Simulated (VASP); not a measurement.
## Fe on the In site in InSe

Aim: the formation energy and local structure of Fe on the In site in InSe. The start is a cell from a database of measured crystal structures.

Main program and level: VASP 6.6.1; PBEsol; plane waves and PAW (In, Se), in the first sound run; inputs show where later runs differ.

Report form: the programs' logs are mostly left out.

The database entry behind the starting cell differs from later determinations by our own check (c about 1.7 % long), so it need not match the best structure at ambient conditions.

### Step 1. The host crystal

Symmetry: P6_3/mmc, No. 194, hexagonal system. The conventional cell has a = 4.050 Å, b = 4.050 Å, c = 16.930 Å, α = 90.00°, β = 90.00°, γ = 120.00°. Nearest to In lie 3 Se at 2.52 Å. Nearest to Se lie 3 In at 2.52 Å. Farther neighbours and most contacts between anions are not listed.

As a file:

```cif
data_structure
_symmetry_space_group_name_H-M 'P6_3/mmc'
_symmetry_Int_Tables_number 194
_cell_length_a 4.0500
_cell_length_b 4.0500
_cell_length_c 16.9300
_cell_angle_alpha 90.000
_cell_angle_beta 90.000
_cell_angle_gamma 120.000
_cell_volume 240.49
loop_
_atom_site_label
_atom_site_type_symbol
_atom_site_symmetry_multiplicity
_atom_site_Wyckoff_symbol
_atom_site_fract_x
_atom_site_fract_y
_atom_site_fract_z
_atom_site_occupancy
In1 In 4 f 0.66667 0.33333 0.84300 1
Se1 Se 4 f 0.66667 0.33333 0.39800 1
```

### Step 2. Relaxing the host crystal

The later steps need the crystal at this functional's own lattice; a raised cutoff keeps the stress reliable while the cell changes.

Input file INCAR:

```
SYSTEM = InSe
PREC = Accurate
ENCUT = 350
EDIFF = 1E-06
NELM = 120
ISMEAR = 0
SIGMA = 0.05
LREAL = .FALSE.
ALGO = Normal
GGA = PS
NBANDS = 26
LORBIT = 11
LWAVE = .FALSE.
LCHARG = .FALSE.
KPAR = 4
LASPH = .TRUE.
IBRION = 2
NSW = 40
ISIF = 3
EDIFFG = -0.02
POTIM = 0.4
```

Input file POSCAR:

```
InSe
1.0
    4.0500000000      0.0000000000      0.0000000000
   -2.0250000000      3.5074028853      0.0000000000
    0.0000000000      0.0000000000     16.9300000000
In Se
4 4
Direct
    0.6666666667      0.3333333333      0.8430000000
    0.3333333333      0.6666666667      0.3430000000
    0.6666666667      0.3333333333      0.6570000000
    0.3333333333      0.6666666667      0.1570000000
    0.6666666667      0.3333333333      0.3980000000
    0.3333333333      0.6666666667      0.8980000000
    0.6666666667      0.3333333333      0.1020000000
    0.3333333333      0.6666666667      0.6020000000
```

Input file KPOINTS:

```
Automatic mesh
0
Gamma
5 5 2
0 0 0
```

The projector-augmented-wave data sets are In and Se (PBE family, release 64).

Started as:

```console
$ mpirun -np 4 vasp_std
```

Elapsed: 2.5 min, on 4 MPI ranks of Intel Xeon Platinum 8488C (Sapphire Rapids), shared host; peak memory 1.2 GiB; 9.7 min of CPU time.

The gap is read on the k-mesh alone, so it is an upper bound where the band edges lie off the mesh. The PAW data sets were made with PBE, which is usual practice but a small mismatch for other functionals. The data set In keeps the semicore shell frozen, which is cheaper and a little less accurate. The run keeps the 24 symmetry operations of its start, so it cannot find a distortion of lower symmetry.

The steps of the relaxation:

```csv
step,energy less that of the first step (eV),largest force (eV/Å),pressure (GPa),volume (Å³)
1,0.0000,2.9914,6.62,240.49
2,-1.2974,0.3302,-3.90,276.38
3,-1.4123,0.9349,-2.21,267.18
4,-1.6815,0.5052,-1.50,256.90
5,-1.7887,0.2217,-0.35,246.02
6,-1.8709,0.2855,0.42,240.88
7,-1.8935,0.3688,1.57,234.28
8,-1.8980,0.3456,1.21,236.15
9,-1.9324,0.0554,-0.24,239.72
10,-1.9343,0.0336,0.02,239.07
11,-1.9343,0.0373,0.04,239.01
12,-1.9346,0.0148,0.00,239.11
```

```csv
"conventional cell, symmetrised",before,after,change
a (Å),4.050,4.029,-0.5 %
b (Å),4.050,4.029,-0.5 %
c (Å),16.930,17.011,+0.5 %
volume (Å³/atom),30.06,29.89,-0.6 %
```

The atoms that moved most (Å, as changes of fractional coordinates times the final cell):

```csv
atom,dx,dy,dz,length
In2,0.000,0.000,-0.197,0.197
In4,0.000,0.000,0.197,0.197
In1,0.000,0.000,-0.197,0.197
In3,0.000,0.000,0.197,0.197
Se5,0.000,0.000,0.153,0.153
Se6,0.000,0.000,0.153,0.153
Se7,0.000,0.000,-0.153,0.153
Se8,0.000,0.000,-0.153,0.153
```

The relaxed structure:

```xyz
8
Lattice="4.0287 0.0000 0.0000 -2.0144 3.4890 0.0000 0.0000 0.0000 17.0109" Properties=species:S:1:pos:R:3 pbc="T T T"
In    2.0144    1.1630   14.1427
In    0.0000    2.3260    5.6373
In    2.0144    1.1630   11.3736
In    0.0000    2.3260    2.8682
Se    2.0144    1.1630    6.9235
Se    0.0000    2.3260   15.4289
Se    2.0144    1.1630    1.5820
Se    0.0000    2.3260   10.0875
```

A gap read on the k-mesh alone can miss the band edges.

This step gave:

* electronic cycles: 100
* electrons: 36
* free energy (TOTEN): -31.08 eV
* Fermi energy: 2.808 eV
* metallic: no
* gap on the k-mesh: 0.3977 eV
* least direct gap on the k-mesh: 0.3977 eV

The run ended after 12 ionic steps, 1.935 eV below its first step, once forces and stress met EDIFFG = -0.02.

### Step 3. Screening in the host

Charged cells interact with their images through the host's screening, so the correction needs its dielectric constant.

Input file INCAR:

```
SYSTEM = InSe
PREC = Accurate
ENCUT = 300
EDIFF = 1E-08
NELM = 120
ISMEAR = 0
SIGMA = 0.05
LREAL = .FALSE.
ALGO = Normal
GGA = PS
NBANDS = 26
LWAVE = .FALSE.
LCHARG = .FALSE.
KPAR = 4
LASPH = .TRUE.
LEPSILON = .TRUE.
IBRION = 8
NSW = 1
```

Input file POSCAR:

```
InSe
1.0
    4.0287370739      0.0000000000      0.0000000000
   -2.0143685370      3.4889886512      0.0000000000
    0.0000000000      0.0000000000     17.0109036546
In Se
4 4
Direct
    0.6666666667      0.3333333333      0.8313921078
    0.3333333333      0.6666666667      0.3313921078
    0.6666666667      0.3333333333      0.6686078922
    0.3333333333      0.6666666667      0.1686078922
    0.6666666667      0.3333333333      0.4070008612
    0.3333333333      0.6666666667      0.9070008612
    0.6666666667      0.3333333333      0.0929991388
    0.3333333333      0.6666666667      0.5929991388
```

Input file KPOINTS:

```
Automatic mesh
0
Gamma
7 7 2
0 0 0
```

Started as:

```console
$ mpirun -np 4 vasp_std
```

Elapsed: 6.3 min, on 4 MPI ranks; peak memory 1.9 GiB.

Energies printed during the response cycles are not total energies of the cell. With a direct gap this small, the dielectric response converges slowly with the mesh, so tensor and charges are uncertain; a mesh that holds the point of the least gap tends to give too large a tensor.

Numbers from this step:

| Property | Result |
| --- | --- |
| pressure of the cell | -0.04244 GPa |
| largest force of the cell | 0.01468 eV/Å |
| Fermi energy | 2.805 eV |
| gap on the k-mesh | 0.3985 eV |
| least direct gap on the k-mesh | 0.3985 eV |

Electronic dielectric tensor with local fields:

```
 8.41  0.00  0.00
 0.00  8.41  0.00
 0.00  0.00 21.60
```

Ionic part of the static dielectric tensor:

```
3.41 0.00 0.00
0.00 3.41 0.00
0.00 0.00 0.61
```

Born effective charge (e), principal values of the symmetric part by kind of site:

```csv
atom,atoms with these values,low,middle,high,mean
In1,4,1.13,2.46,2.46,2.02
Se5,4,-2.46,-2.46,-1.13,-2.02
```

In full for In1:

```
2.46 0.00 0.00
0.00 2.46 0.00
0.00 0.00 1.13
```

Infrared lines, with heights relative to the strongest:

```csv
position (cm⁻¹),lines merged,"squared mode dipole, relative"
13,2,0.0
22,1,0.0
36,2,0.0
37,2,0.0
103,1,0.0
106,1,0.0
173,4,0.0
177,4,100
193,1,11
203,1,0.0
228,1,0.0
229,1,0.0
```

The electrons screen with a mean of 12.81 and the ions add 2.48; the sum enters the correction.

### Step 4. The supercell without the defect

System of this step: InSe. It takes space group P6_3/mmc (No. 194, hexagonal). Conventional cell: a = 4.029 Å, b = 4.029 Å, c = 17.011 Å, α = 90.00°, β = 90.00°, γ = 120.00°. Nearest to In lie 3 Se at 2.66 Å and 1 In at 2.77 Å. Se has 3 In at 2.66 Å nearest. Farther neighbours and most contacts between anions are not listed.

The same cell, mesh and cutoff without the defect give the energy to subtract and, in a gapped host, the band edges to count from, so that most errors cancel.

Input file INCAR:

```
SYSTEM = InSe
PREC = Normal
ENCUT = 300
EDIFF = 1E-05
NELM = 120
ISMEAR = 0
SIGMA = 0.05
LREAL = Auto
ALGO = Fast
GGA = PS
NBANDS = 96
LORBIT = 11
LWAVE = .FALSE.
LCHARG = .FALSE.
NCORE = 4
LASPH = .TRUE.
```

Input file POSCAR:

```
InSe
1.0
    8.0574741478      0.0000000000      0.0000000000
   -4.0287370740      6.9779773024      0.0000000000
    0.0000000000      0.0000000000     17.0109036546
In Se
16 16
Direct
    0.3333333334      0.1666666666      0.8313921078
    0.3333333334      0.6666666666      0.8313921078
    0.8333333333      0.1666666666      0.8313921078
    0.8333333334      0.6666666666      0.8313921078
    0.1666666666      0.3333333334      0.3313921078
    0.1666666666      0.8333333333      0.3313921078
    0.6666666666      0.3333333334      0.3313921078
    0.6666666666      0.8333333333      0.3313921078
    0.3333333334      0.1666666666      0.6686078922
    0.3333333334      0.6666666666      0.6686078922
    0.8333333333      0.1666666666      0.6686078922
    0.8333333334      0.6666666666      0.6686078922
    0.1666666666      0.3333333334      0.1686078922
    0.1666666666      0.8333333333      0.1686078922
    0.6666666666      0.3333333334      0.1686078922
    0.6666666666      0.8333333333      0.1686078922
    0.3333333334      0.1666666666      0.4070008612
    0.3333333334      0.6666666666      0.4070008612
    0.8333333333      0.1666666666      0.4070008612
    0.8333333334      0.6666666666      0.4070008612
    0.1666666666      0.3333333334      0.9070008612
    0.1666666666      0.8333333333      0.9070008612
    0.6666666666      0.3333333334      0.9070008612
    0.6666666666      0.8333333333      0.9070008612
    0.3333333334      0.1666666666      0.0929991388
    0.3333333334      0.6666666666      0.0929991388
    0.8333333333      0.1666666666      0.0929991388
    0.8333333334      0.6666666666      0.0929991388
    0.1666666666      0.3333333334      0.5929991388
    0.1666666666      0.8333333333      0.5929991388
    0.6666666666      0.3333333334      0.5929991388
    0.6666666666      0.8333333333      0.5929991388
```

Input file KPOINTS:

```
Automatic mesh
0
Gamma
2 2 1
0 0 0
```

Started as:

```console
$ mpirun -np 4 vasp_std
```

Elapsed: 29 s, on 4 MPI ranks; peak memory 0.66 GiB.

This step gave:

```
electronic cycles   : 15
electrons           : 144
free energy (TOTEN) : -123.7226 eV
Fermi energy        : 2.820 eV
gap on the k-mesh   : 0.3916 eV
```

No direct gap is given, since this cell folds other wave vectors onto the zone centre.

The perfect cell has a gap of 0.39 eV on this mesh, with its valence-band top at 2.624 eV, and charged states follow.

### Step 5. Reference Fe

This step: PBEsol, spin-polarised from a ferromagnetic start (one magnetic atom a cell); plane waves and PAW (Fe) (VASP 6.6.1).

System of this step: Fe. The structure is cubic, space group Im-3m (No. 229). The conventional cell has a = 2.870 Å, b = 2.870 Å, c = 2.870 Å, α = 90.00°, β = 90.00°, γ = 90.00°. Nearest to Fe lie 8 Fe at 2.49 Å.

The reference for Fe is its crystal, relaxed at the cutoff of the large cell.

Input file INCAR:

```
SYSTEM = Fe
PREC = Normal
ENCUT = 300
EDIFF = 1E-05
NELM = 120
ISMEAR = 1
SIGMA = 0.1
LREAL = Auto
ALGO = Fast
GGA = PS
NBANDS = 12
ISPIN = 2
MAGMOM = 2.5
LASPH = .TRUE.
LMAXMIX = 4
LORBIT = 11
LWAVE = .FALSE.
LCHARG = .FALSE.
KPAR = 4
IBRION = 2
NSW = 25
ISIF = 3
EDIFFG = -0.02
POTIM = 0.4
```

Input file POSCAR:

```
Fe
1.0
   -1.4350000000      1.4350000000      1.4350000000
    1.4350000000     -1.4350000000      1.4350000000
    1.4350000000      1.4350000000     -1.4350000000
Fe
1
Direct
    0.0000000000      0.0000000000      0.0000000000
```

Input file KPOINTS:

```
Automatic mesh
0
Gamma
13 13 13
0 0 0
```

PAW data sets: Fe (PBE family, release 64).

Started as:

```console
$ mpirun -np 4 vasp_std
```

Run time: 10 s. Hardware: 4 MPI ranks; peak memory 0.45 GiB; 38 s of CPU time.

The cell holds one magnetic atom, so no antiferromagnetic order fits into it. After so large a change of volume the plane waves of the start cell no longer fit, so the final stress carries a basis-set error. The run keeps the 48 symmetry operations of its start, so it cannot find a distortion of lower symmetry.

Relaxation path:

```csv
step,energy less that of the first step (eV),largest force (eV/Å),pressure (GPa),volume (Å³)
1,0.0000,0.0000,-16.53,11.82
2,-0.0376,0.0000,13.44,10.23
3,-0.0592,0.0000,0.24,10.78
```

```csv
"conventional cell, symmetrised",before,after,change
a (Å),2.870,2.783,-3.0 %
b (Å),2.870,2.783,-3.0 %
c (Å),2.870,2.783,-3.0 %
volume (Å³/atom),11.82,10.78,-8.8 %
```

The relaxed structure:

```xyz
1
Lattice="-1.3915 1.3915 1.3915 1.3915 -1.3915 1.3915 1.3915 1.3915 -1.3915" Properties=species:S:1:pos:R:3 pbc="T T T"
Fe    0.0000    0.0000    0.0000
```

This step gave:

- electronic cycles: 27
- electrons: 8
- free energy (TOTEN): -8.928 eV
- energy at zero smearing: -8.927 eV
- Fermi energy: 6.296 eV
- moment of the cell, from the last line of the log: 2.068 μB
- metallic: yes

Spin moment in the PAW sphere by atom:

```csv
atom,spin moment in the PAW sphere (μB)
Fe1,2.05
```

The run ended after 3 ionic steps, 0.059 eV below its first step, once forces and stress met EDIFFG = -0.02.

Energy at zero smearing: -8.92737 eV.

### Step 6. Reference In

This step: PBEsol; plane waves and PAW (In) (VASP 6.6.1).

System of this step: In. The structure is tetragonal, space group I4/mmm (No. 139). The conventional cell has a = 3.246 Å, b = 3.246 Å, c = 4.939 Å, α = 90.00°, β = 90.00°, γ = 90.00°. In has 12 In at 3.25 to 3.37 Å nearest.

The reference for In is its crystal, relaxed at the cutoff of the large cell.

Input file INCAR:

```
SYSTEM = In
PREC = Normal
ENCUT = 300
EDIFF = 1E-05
NELM = 120
ISMEAR = 1
SIGMA = 0.1
LREAL = Auto
ALGO = Fast
GGA = PS
NBANDS = 7
LORBIT = 11
LWAVE = .FALSE.
LCHARG = .FALSE.
KPAR = 4
LASPH = .TRUE.
IBRION = 2
NSW = 25
ISIF = 3
EDIFFG = -0.02
POTIM = 0.4
```

Input file POSCAR:

```
In
1.0
   -1.6228100628      1.6228100628      2.4694200000
    1.6228100628     -1.6228100628      2.4694200000
    1.6228100628      1.6228100628     -2.4694200000
In
1
Direct
    0.0000000000      0.0000000000      0.0000000000
```

Input file KPOINTS:

```
Automatic mesh
0
Gamma
11 11 11
0 0 0
```

PAW data sets: In (PBE family, release 64).

Started as:

```console
$ mpirun -np 4 vasp_std
```

It took 10 s on 4 MPI ranks; peak memory 0.45 GiB; 38 s of CPU time.

This run has no spin polarisation. Its electron count is odd, so without a moment it is a metal by construction. The k-mesh is coarse for a metal. The run keeps the 16 symmetry operations of its start, so it cannot find a distortion of lower symmetry.

The steps of the relaxation:

```csv
step,energy less that of the first step (eV),largest force (eV/Å),pressure (GPa),volume (Å³)
1,0.0000,0.0000,-0.43,26.01
2,-0.0005,0.0000,-0.06,25.80
3,-0.0006,0.0000,0.08,25.71
4,-0.0006,0.0000,0.11,25.68
5,-0.0009,0.0000,0.11,25.67
6,-0.0018,0.0000,0.14,25.65
7,-0.0009,0.0000,0.35,25.59
8,-0.0019,0.0000,0.20,25.63
9,-0.0019,0.0000,0.16,25.64
10,-0.0019,0.0000,-0.08,25.80
```

```csv
"conventional cell, symmetrised",before,after,change
a (Å),3.246,3.269,+0.7 %
b (Å),3.246,3.269,+0.7 %
c (Å),4.939,4.828,-2.2 %
volume (Å³/atom),26.01,25.80,-0.8 %
```

Final coordinates:

```cif
data_structure
_symmetry_space_group_name_H-M 'P 1'
_symmetry_Int_Tables_number 1
_cell_length_a 3.3422
_cell_length_b 3.3422
_cell_length_c 3.3422
_cell_angle_alpha 121.444
_cell_angle_beta 121.444
_cell_angle_gamma 87.517
_cell_volume 25.80
loop_
_atom_site_label
_atom_site_type_symbol
_atom_site_fract_x
_atom_site_fract_y
_atom_site_fract_z
_atom_site_occupancy
In1 In 0.00000 0.00000 0.00000 1
```

This step gave:

```
electronic cycles       : 38
electrons               : 3
free energy (TOTEN)     : -2.971 eV
energy at zero smearing : -2.971 eV
Fermi energy            : 4.965 eV
```

The run ended after 10 ionic steps, 0.002 eV below its first step, once forces and stress met EDIFFG = -0.02.

Energy at zero smearing: -2.97124 eV.

### Step 7. Reference Se

This step: PBEsol; plane waves and PAW (Se) (VASP 6.6.1).

System of this step: Se. Symmetry: P3_121, No. 152, trigonal system. The conventional cell has a = 4.505 Å, b = 4.505 Å, c = 4.979 Å, α = 90.00°, β = 90.00°, γ = 120.00°. Nearest to Se lie 2 Se at 2.38 Å.

Se is not exchanged here; its energy serves the host's formation enthalpy.

Edit INCAR of step 6 so:

```diff
@@ -1,2 +1,2 @@
-SYSTEM = In
+SYSTEM = Se
 PREC = Normal
@@ -5,3 +5,3 @@
 NELM = 120
-ISMEAR = 1
+ISMEAR = 0
 SIGMA = 0.1
@@ -10,3 +10,3 @@
 GGA = PS
-NBANDS = 7
+NBANDS = 15
 LORBIT = 11
```

Input file POSCAR:

```
Se
1.0
    4.5048207049      0.0000000000      0.0000000000
   -2.2524103524      3.9012891699      0.0000000000
    0.0000000000      0.0000000000      4.9787963167
Se
3
Direct
    0.2178929800      0.0000000000      0.3333333300
    0.0000000000      0.2178929800      0.6666666700
    0.7821070200      0.7821070200      0.0000000000
```

Input file KPOINTS:

```
Automatic mesh
0
Gamma
7 7 6
0 0 0
```

Potentials, in the order of the species: Se (PBE family, release 64).

Started as:

```console
$ mpirun -np 4 vasp_std
```

Run time: 44 s. Hardware: 4 MPI ranks; peak memory 0.61 GiB.

The run keeps the 6 symmetry operations of its start, so it cannot find a distortion of lower symmetry.

Relaxation path:

```csv
step,energy less that of the first step (eV),largest force (eV/Å),pressure (GPa),volume (Å³)
1,0.0000,0.1953,-0.69,87.50
2,-0.0110,0.2177,-0.53,86.24
3,-0.0401,0.3025,0.15,82.52
4,-0.0651,0.4970,2.38,75.35
5,-0.0684,0.4762,2.32,75.14
6,-0.0772,0.4146,2.17,74.50
7,-0.0906,0.3040,2.07,73.23
8,-0.1018,0.1336,2.07,70.70
9,-0.1089,0.0801,1.43,71.37
10,-0.1167,0.0572,0.01,73.06
11,-0.1167,0.0702,-0.18,73.24
12,-0.1167,0.0667,-0.16,73.19
13,-0.1167,0.0626,-0.11,73.14
14,-0.1175,0.0533,-0.10,73.12
15,-0.1197,0.0264,-0.06,73.07
16,-0.1222,0.0247,0.01,72.96
17,-0.1225,0.0507,0.04,72.90
18,-0.1228,0.0251,-0.12,72.94
19,-0.1228,0.0101,-0.23,72.97
20,-0.1230,0.0111,-0.20,72.83
21,-0.1235,0.0124,-0.08,72.44
```

```csv
"conventional cell, symmetrised",before,after,change
a (Å),4.505,4.035,-10.4 %
b (Å),4.505,4.035,-10.4 %
c (Å),4.979,5.137,+3.2 %
volume (Å³/atom),29.17,24.15,-17.2 %
```

The atoms that moved most (Å, as changes of fractional coordinates times the final cell):

```csv
atom,dx,dy,dz,length
Se1,0.125,0.000,0.000,0.125
Se3,-0.062,-0.108,0.000,0.125
Se2,-0.062,0.108,0.000,0.125
```

The relaxed structure:

```xyz
3
Lattice="4.0351 0.0000 0.0000 -2.0175 3.4945 0.0000 0.0000 0.0000 5.1374" Properties=species:S:1:pos:R:3 pbc="T T T"
Se    1.0042    0.0000    1.7125
Se   -0.5021    0.8696    3.4249
Se    1.5155    2.6248    0.0000
```

This step gave:

| Item | Value |
| --- | --- |
| electronic cycles | 107 |
| electrons | 18 |
| free energy (TOTEN) | -11.56 eV |
| Fermi energy | 4.138 eV |
| metallic | no |
| gap on the k-mesh | 0.8927 eV |
| least direct gap on the k-mesh | 1.103 eV |

The run ended after 21 ionic steps, 0.123 eV below its first step, once forces and stress met EDIFFG = -0.02.

Energy at zero smearing: -11.55997 eV.

### A fault in the set-up: too coarse a k mesh for the dielectric tensor

The dielectric tensor of the dielectric run in step 3 comes from a 7×7×2 mesh. It converges far more slowly with the k mesh than the energy does, because the transitions with the least energy weigh most and often lie in a small part of the zone. VASP doesn't warn of that, so only denser meshes can show it.

The rerun has a denser mesh (without the modes, to save time). Changes to INCAR:

```diff
-KPAR = 4
-IBRION = 8
-NSW = 1
```

KPOINTS:

```
Automatic mesh
0
Gamma
42 42 12
0 0 0
```

VASP rounds the bands to 32 for these ranks. Before and after:

| run | k mesh | ε∞ xx | ε∞ zz | Born charge xx of the first In (e) | Born charge xx of the first Se (e) | wall time |
| --- | --- | --- | --- | --- | --- | --- |
| first run | 7×7×2 | 8.412 | 21.599 | 2.462 | -2.462 | 6.3 min |
| the same again | 7×7×2 | 8.412 | 21.599 | 2.462 | -2.462 | 1.9 min (on 32 ranks) |
| test | 11×11×3 | 8.055 | 11.596 | 2.429 | -2.429 | 83 s (on 32 ranks) |
| test | 14×14×4 | 8.038 | 9.735 | 2.427 | -2.427 | 2.7 min (on 32 ranks) |
| test | 21×21×6 | 8.045 | 8.780 | 2.427 | -2.427 | 5.8 min (on 32 ranks) |
| test | 28×28×8 | 8.049 | 8.593 | 2.427 | -2.427 | 11 min (on 32 ranks) |
| rerun | 42×42×12 | 8.051 | 8.524 | 2.427 | -2.427 | 1.6 h |

The last two rows agree within 0.069 in ε∞ and 0.001 e, so these results are converged in this setting to about that. The first run was on 4 MPI ranks of Intel Xeon Platinum 8488C (Sapphire Rapids), shared host. The new runs used another build of VASP 6.6.1, and the rerun was on 8 MPI ranks of AMD EPYC (Zen 5) in a virtual machine, shared host.

ε∞ xx goes from 8.412 to 8.051 (-4.3 %) and ε∞ zz goes from 21.599 to 8.524 (-60.5 %). The new values replace the first ones. The other numbers above are still those of the first settings.

[end of part 1 of 2]

[Lines on the potential files, build, host, timing and source positions are cut from VASP's logs without a mark.]

[Logs are printed without paths, hosts, clocks, repeated set-up lines and the standing remarks that a program may print on its own settings, such as how far it seeks lower states.]

[Hosts, paths, dates, database ids (printed as entryN), source tags and the programs' standing remarks are cut or masked in the printed files.]

[Runs that stopped without an error message from VASP are left out.]

[In band tables of VASP the shares of atoms and orbitals are scaled to a sum of 1 inside the atoms' spheres.]
